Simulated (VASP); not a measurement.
Here is a VASP 6.6.1 calculation.

File INCAR:

```
PREC = Accurate
ENCUT = 600
EDIFF = 1E-7
ISMEAR = -1
SIGMA = 0.02
LREAL = False
LASPH = True
NELM = 60
ALGO = Normal
ISIF = 3
LWAVE = False
LCHARG = False
LDIPOL = True
IDIPOL = 3
DIPOL = 0.5 0.5 0.347
GGA = PS
IBRION = 2
NSW = 80
EDIFFG = -0.005
```

File KPOINTS:

```
regular mesh
0
Gamma
  12 12 1
```

File POSCAR:

```
As
1.0
    3.6043654847      0.0000000000      0.0000000000
   -1.8021827423      3.1214720742      0.0000000000
    0.0000000000      0.0000000000     26.4156438000
As
2
Direct
    0.3333333333      0.6666666667      0.3202006446
    0.6666666667      0.3333333333      0.3728667680
```

Potentials or basis: VASP PAW PBE potentials, release 64 (As).

Run with:

```console
$ cat potpaw_PBE.64/As/POTCAR > POTCAR
$ mpirun -np 1 vasp_std > vasp.out
```

Task: Predict the relaxed cell.

Result: a = 3.548 Å, b = 3.548 Å, c = 26.447 Å, α = 90.00°, β = 90.00°, γ = 120.00°.

Task: What does it give for the space group after relaxing (to 0.05 Å)?

Result: P-3m1 (No. 164).

Task: What does it give for the band gap on the k mesh?

Result: 1.46 eV, indirect (least direct gap 2.05 eV).

Step by step:
| step | energy change (eV) | largest force (eV/Å) | pressure (GPa) | volume (Å³) |
| --- | --- | --- | --- | --- |
| 1 | 0.0000 | 0.1318 | -0.30 | 297.20 |
| 2 | -0.0062 | 0.3713 | 0.21 | 285.30 |
| 3 | -0.0095 | 0.1792 | 0.01 | 289.60 |
| 4 | -0.0114 | 0.0327 | 0.00 | 288.15 |
| 5 | -0.0115 | 0.0011 | 0.00 | 288.38 |

Caveat: the PAW data sets were made with another functional, which shifts forces and pressure a little.

Refining the calculation:

A setting needs another look in the VASP run above. ISIF = 3 relaxes the whole cell, including the vector across the vacuum. That length has no physical value to relax to, so the relaxed volume means nothing, and if the vacuum shrinks the periodic images begin to interact. Only the in-plane vectors should relax.

So the calculation was run again with this line in the INCAR, and nothing else changed:

```
LATTICE_CONSTRAINTS = .TRUE. .TRUE. .FALSE.
```

|  | first run | second run |
| --- | --- | --- |
| length of the vector across the vacuum (Å) | 26.447 | 26.416 |
| relaxed length of the first cell vector (Å) | 3.548 | 3.548 |
| relaxed length of the second cell vector (Å) | 3.548 | 3.548 |
| gap on the k mesh (eV) | 1.46 | 1.46 |

The first run's third vector and volume are artefacts of the relaxation. The in-plane vectors agree to 0.002 Å, so those stand.

Both runs used VASP 6.6.1, the later one in a build with local bug fixes that don't change this comparison. The second took 231 s on one core of an Intel Xeon 6975P-C, on a shared host.
